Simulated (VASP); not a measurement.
# SiC (P6_3mc) in VASP: dielectric tensor with r2SCAN

Aim: the dielectric tensor of SiC with r2SCAN.

Program: VASP 6.6.1. These are calculated values, not measurements. Logs are shortened: lines on timing, memory, paths and dates and some standing lists are left out, and cuts for length are marked.

## Step 1: The cell of the first run

It takes space group P6_3mc (No. 186, hexagonal). Conventional cell: a = 3.075 Å, b = 3.075 Å, c = 5.048 Å, α = 90.00°, β = 90.00°, γ = 120.00°. Si (site symmetry 3m) has 4 C at 1.88 to 1.90 Å within 2.5 Å. C (site symmetry 3m) has 4 Si at 1.88 to 1.90 Å within 2.5 Å.

## Step 2: Dielectric tensor, r2SCAN

Input file INCAR:

```
  ALGO = Normal
  EDIFF = 1E-8
  ENCUT = 520
  ISIF = 2
  ISMEAR = 0
  LASPH = True
  LCALCEPS = True
  LCHARG = False
  LMIXTAU = True
  LREAL = False
  LWAVE = False
  METAGGA = R2SCAN
  NELM = 100
  PREC = Accurate
  SIGMA = 0.01
```

Input file KPOINTS:

```
k-points
0
Gamma
  9 9 4
```

Input file POSCAR:

```
SiC
1.0
    3.0753564098      0.0000000000      0.0000000000
   -1.5376782049      2.6633367766      0.0000000000
    0.0000000000      0.0000000000      5.0481087265
Si C
2 2
Direct
    0.3333333333      0.6666666667      0.4995917736
    0.6666666667      0.3333333333      0.9995917736
    0.3333333333      0.6666666667      0.8754082264
    0.6666666667      0.3333333333      0.3754082264
```

Potentials or basis: VASP PAW PBE potentials, release 64 (Si, C).

The run is started by

```
$ cat potpaw_PBE.64/Si/POTCAR potpaw_PBE.64/C/POTCAR > POTCAR
$ mpirun -np 1 vasp_std > vasp.out
```

OUTCAR:

```text
EDIFF = 1E-8
   ENCUT = 520
   ISIF = 2
   ISMEAR = 0
   LASPH = True
   LREAL = False
   METAGGA = R2SCAN
   NELM = 100
   PREC = Accurate

 ion  position               nearest neighbor table
   1  0.333  0.667  0.500-   4 1.88   4 1.88   4 1.88   3 1.90   2 3.09   2 3.09   2 3.09   2 3.09
                             2 3.09   2 3.09
   2  0.667  0.333  1.000-   3 1.88   3 1.88   3 1.88   4 1.90   1 3.09   1 3.09   1 3.09   1 3.09
                             1 3.09   1 3.09
   3  0.333  0.667  0.875-   2 1.88   2 1.88   2 1.88   1 1.90
   4  0.667  0.333  0.375-   1 1.88   1 1.88   1 1.88   2 1.90

  LATTYP: Found a hexagonal cell.
 ALAT       =     3.0753564098
 C/A-ratio  =     1.6414711187

  Lattice vectors:

 A1 = (   3.0753564098,   0.0000000000,   0.0000000000)
 A2 = (  -1.5376782049,   2.6633367766,   0.0000000000)
 A3 = (   0.0000000000,   0.0000000000,   5.0481087265)

Analysis of symmetry for initial positions (statically):
=====================================================================
 Subroutine PRICEL returns:
 Original cell was already a primitive cell.

 Routine SETGRP: Setting up the symmetry group for a
 hexagonal supercell.

 Subroutine GETGRP returns: Found 12 space group operations
 (whereof  6 operations were pure point group operations)
 out of a pool of 24 trial point group operations.

The static configuration has the point symmetry C_3v.
 The point group associated with its full space group is C_6v.

Analysis of symmetry for dynamics (positions and initial velocities):
=====================================================================
 Subroutine PRICEL returns:
 Original cell was already a primitive cell.

 Routine SETGRP: Setting up the symmetry group for a
 hexagonal supercell.

 Subroutine GETGRP returns: Found 12 space group operations
 (whereof  6 operations were pure point group operations)
 out of a pool of 24 trial point group operations.

The dynamic configuration has the point symmetry C_3v.
 The point group associated with its full space group is C_6v.

 Subroutine INISYM returns: Found 12 space group operations
 (whereof  6 operations are pure point group operations),
 and found     1 'primitive' translations

----------------------------------------------------------------------------------------

                                     Primitive cell

  volume of cell :      41.3476

  direct lattice vectors                    reciprocal lattice vectors
     3.075356410  0.000000000  0.000000000     0.325165564  0.187734426  0.000000000
    -1.537678205  2.663336777  0.000000000     0.000000000  0.375468851  0.000000000
     0.000000000  0.000000000  5.048108726     0.000000000  0.000000000  0.198093990

  length of vectors
     3.075356410  3.075356410  5.048108726     0.375468851  0.375468851  0.198093990

  position of ions in fractional coordinates (direct lattice)
     0.333333333  0.666666667  0.499591774
     0.666666667  0.333333333  0.999591774
     0.333333333  0.666666667  0.875408226
     0.666666667  0.333333333  0.375408226

  ion indices of the primitive-cell ions
   primitive index   ion index
                 1           1
                 2           2
                 3           3
                 4           4

----------------------------------------------------------------------------------------

 KPOINTS: k-points

Automatic generation of k-mesh.
 Grid dimensions read from file:
 generate k-points for:    9    9    4

 Generating k-lattice:

  Cartesian coordinates                     Fractional coordinates (reciprocal lattice)
     0.036129507  0.020859381  0.000000000     0.111111111  0.000000000  0.000000000
     0.000000000  0.041718761  0.000000000     0.000000000  0.111111111  0.000000000
     0.000000000  0.000000000  0.049523498     0.000000000  0.000000000  0.250000000

  Length of vectors
     0.041718761  0.041718761  0.049523498

[... 55 lines left out ...]
   EDIFFG = 0.1E-06   stopping-criterion for IOM
   NSW    =      0    number of steps for IOM
   IBRION =     -1    ionic relax: 0-MD 1-quasi-New 2-CG
   NFREE  =      0    steps in history (QN), initial steepest desc. (CG)
   ISIF   =      2    stress and relaxation
   ISYM   =      2    0-nonsym 1-usesym 2-fastsym
   POTIM  = 0.5000    time-step for ionic-motion
   TEBEG  =    0.0;   TEEND  =   0.0 temperature during run
   PSTRESS=    0.0 pullay stress
   NELECT =      16.0000    total number of electrons
   NUPDOWN=      -1.0000    fix difference up-down
   EMIN   =  10.00;   EMAX   =-10.00  energy-range for DOS
   EFERMI =   0.00;   METHOD = LEGACY
   ISMEAR =     0;   SIGMA  =   0.01  broadening in eV -4-tet -1-fermi 0-gaus
   EFERMI_NEDOS =   21; number of points for ismear=-14 and -15
   IALGO  =     38    algorithm
   IMIX   =      4    mixing-type and parameters
     AMIX     =   0.40;   BMIX     =  1.00
     AMIX_MAG =   1.60;   BMIX_MAG =  1.00
  volume/ion in A,a.u.               =      10.34        69.76
  Fermi-wavevector in a.u.,A,eV,Ry     =   1.192975  2.254396 19.363673  1.423190
  Thomas-Fermi vector in A             =   2.329001
   LORBIT       =      0    0 simple, 1 ext, 2 COOP (PROOUT), +10 PAW based schemes
   METAGGA = R2SCAN    functional components
   LHFCALC =     F    Hartree Fock is set to
   AEXX    =    0.0000 exact exchange contribution
   IVDW    =     0    specifies the selected vdW correction
   LEPSILON=     F    determine dielectric tensor
   LRPA    =     F    only Hartree local field effects (RPA)
   LRPA       =     F
 non-spin polarized calculation
 Gauss-broadening in eV      SIGMA  =   0.01
  energy-cutoff  :      520.00
  volume of cell :       41.35
 maximum number of plane-waves:      1124
 NGX is ok and might be reduce to    24
   NGX = 11   NGY = 11   NGZ = 19

 Total electronic dipole moment: p[elc]=(    -0.00000     0.00000    -0.11751 ) |e| Angst

 number of electron      16.0000000 magnetization

 Free energy of the ion-electron system (eV)
  ---------------------------------------------------
  ext. energy  EPLUGINS =         0.00000000
  ---------------------------------------------------
  free energy    TOTEN  =       -38.63692159 eV

  energy without entropy =      -38.63692159  energy(sigma->0) =      -38.63692159

 E-fermi :   8.1986     XC(G=0): -11.9291

 val. band max:        8.1454356184   @ k =   0.0000   0.0000   0.0000
 cond. band min:   10000.0000000000   @ k =   0.0000   0.0000   0.0000
 fundamental gap:   9991.8545643816
 Fermi energy:         8.1985879468

 k-point     1 :       0.0000    0.0000    0.0000
  band No.  band energies     occupation
      1      -8.2091      2.00000
      2      -4.5819      2.00000
      3      -0.8460      2.00000
      4       6.7599      2.00000
      5       6.7599      2.00000
      6       8.0331      2.00000
      7       8.1454      2.00000
      8       8.1454      2.00000
      9   10000.0000      0.00000
     10   10000.0000      0.00000
     11   10000.0000      0.00000
     12   10000.0000      0.00000
[... 331 lines left out ...]
 k-point    24 :       0.3333    0.3333    0.2500
  band No.  band energies     occupation
      1      -3.5007      2.00000
      2      -3.5007      2.00000
      3       0.7657      2.00000
      4       0.7657      2.00000
      5       1.4803      2.00000
      6       3.4766      2.00000
      7       5.2247      2.00000
      8       5.2247      2.00000
      9   10000.0000      0.00000
     10   10000.0000      0.00000
     11   10000.0000      0.00000
     12   10000.0000      0.00000

 [... further k-points ...]

------------------------ aborting loop because EDIFF is reached ----------------------------------------

            Ionic dipole moment: p[ion]=(     0.00000     0.00000    15.14433 ) |e| Angst

 Total electronic dipole moment: p[elc]=(    -0.00000    -0.00000    -0.10433 ) |e| Angst

 MACROSCOPIC STATIC DIELECTRIC TENSOR (including local field effects)
 ------------------------------------------------------
           6.449622     0.000000     0.000000
           0.000000     6.449622     0.000000
           0.000000    -0.000000     6.769255
 ------------------------------------------------------

 PIEZOELECTRIC TENSOR (including local field effects) (e Angst)
          XX          YY          ZZ          XY          YZ          ZX
  --------------------------------------------------------------------------------
  x     0.00000    -0.00000    -0.00000    -0.00000     0.00000     1.51955
  y     0.00000     0.00000     0.00000     0.00000     1.51955     0.00000
  z     1.21709     1.21709    -2.09431     0.00000    -0.00000     0.00000

 PIEZOELECTRIC TENSOR (including local field effects) (C/m^2)
          XX          YY          ZZ          XY          YZ          ZX
  --------------------------------------------------------------------------------
  x     0.00000    -0.00000    -0.00000    -0.00000     0.00000     0.58881
  y     0.00000     0.00000     0.00000     0.00000     0.58881     0.00000
  z     0.47161     0.47161    -0.81153     0.00000    -0.00000     0.00000

 BORN EFFECTIVE CHARGES (including local field effects) (in |e|, cummulative output)
 ---------------------------------------------------------------------------------
 ion    1
    1     2.65662     0.00000     0.00000
    2     0.00000     2.65662     0.00000
    3     0.00000     0.00000     2.84748
 ion    2
    1     2.65662     0.00000     0.00000
    2     0.00000     2.65662    -0.00000
    3    -0.00000     0.00000     2.84748
 ion    3
    1    -2.65662    -0.00000     0.00000
    2    -0.00000    -2.65662     0.00000
    3     0.00000     0.00000    -2.84748
 ion    4
    1    -2.65662    -0.00000     0.00000
    2     0.00000    -2.65662     0.00000
    3     0.00000     0.00000    -2.84748

  FORCE on cell =-STRESS in cart. coord.  units (eV):
  Direction    XX          YY          ZZ          XY          YZ          ZX
  --------------------------------------------------------------------------------------
  -------------------------------------------------------------------------------------
  Total       -0.0484481     -0.0484481     -0.0456519      0.0000000      0.0000000     -0.0000000
  in kB       -1.8773134     -1.8773134     -1.7689653      0.0000000      0.0000000     -0.0000000
  external PRESSURE =      -1.8411974 kB  Pullay stress =       0.0000000 kB

 VOLUME and BASIS-vectors are now :
 -----------------------------------------------------------------------------
  energy-cutoff  :      520.00
  volume of cell :       41.35
      direct lattice vectors                 reciprocal lattice vectors
     3.075356410  0.000000000  0.000000000     0.325165564  0.187734426  0.000000000
    -1.537678205  2.663336777  0.000000000     0.000000000  0.375468851  0.000000000
     0.000000000  0.000000000  5.048108726     0.000000000  0.000000000  0.198093990

 POSITION                                       TOTAL-FORCE (eV/Angst)
 -----------------------------------------------------------------------------------
     -0.00000      1.77556      2.52199        -0.000000      0.000000     -0.000178
      1.53768      0.88778      5.04605         0.000000      0.000000     -0.000178
     -0.00000      1.77556      4.41916        -0.000000      0.000000      0.000178
      1.53768      0.88778      1.89510        -0.000000      0.000000      0.000178
 -----------------------------------------------------------------------------------
    total drift:                               -0.000000     -0.000000      0.000399

  FREE ENERGIE OF THE ION-ELECTRON SYSTEM (eV)
  ---------------------------------------------------
  free  energy   TOTEN  =       -38.6369215927 eV

  energy  without entropy=      -38.6369215927  energy(sigma->0) =      -38.63692159
```

Wall time 30 min (1 thread of Intel Xeon Platinum 8259CL at 2.50GHz (Skylake/Cascade Lake), shared host); peak memory 0.43 GiB.

What came out:

* Band gap on the k mesh: 2.66 eV (least direct gap 4.52 eV)
* Electronic dielectric tensor (diagonal): 6.45, 6.45, 6.77
* Born charges (mean of the diagonal): Si +2.72; C -2.72 e

Electronic dielectric tensor:
```
6.45 0.00 0.00
0.00 6.45 0.00
0.00 0.00 6.77
```

Born effective charge tensors (e):
atom 1, Si
```
2.66 0.00 0.00
0.00 2.66 0.00
0.00 0.00 2.85
```
atom 2, Si
```
2.66 0.00 0.00
0.00 2.66 0.00
0.00 0.00 2.85
```
atom 3, C
```
-2.66  0.00  0.00
 0.00 -2.66  0.00
 0.00  0.00 -2.85
```
atom 4, C
```
-2.66  0.00  0.00
 0.00 -2.66  0.00
 0.00  0.00 -2.85
```

Dipole moments of the cell (e·Å, modulo the quantum; the electronic one includes what the last applied field induces): ionic 0.000, 0.000, 15.144; electronic 0.000, 0.000, -0.104

Caveat: the PAW data sets were made with another functional, which shifts forces and pressure a little; an odd mesh through Γ misses points on the zone boundary, where band edges can lie.

Where the log of VASP gives a gap of about 10000 eV, its empty bands hold a placeholder energy. The results here don't use that gap.

Refining the calculation:

There is a warning in the output of the VASP run above:

```
One or more components of EFIELD_PEAD are too large for comfort. In
all probability, you are too near to the onset of Zener tunneling.
Possible SOLUTIONS:
) Choose a smaller electric field.
) Use a less dense grid of k-points.
```

The finite field is too strong for this gap and k mesh. Near the onset of Zener tunnelling the polarised state is no longer stable, and the response needn't be linear. A weaker field also needs a tight EDIFF, as the signal shrinks with it.

So the calculation was run again with this line in the INCAR, all else as before:

```
EFIELD_PEAD = 0.002 0.002 0.002
```

The warning no longer appears.

|  | first run | second run |
| --- | --- | --- |
| electronic dielectric constant, mean of the diagonal | 6.56 | 6.72 |
| largest Born charge in size, mean of the diagonal (e) | 2.72 | 2.79 |

With the change the largest Born charge rises by 0.07 e and the dielectric constant rises by 0.16 (2.4 %). The weaker field's signal is nearer the noise of the electronic convergence, so the difference is a guide to the uncertainty rather than a correction.

Both runs used VASP 6.6.1, the later one in a build with local bug fixes that don't change this comparison. The second took 12 min on one core of an Intel Xeon 6975P-C, on a shared host.
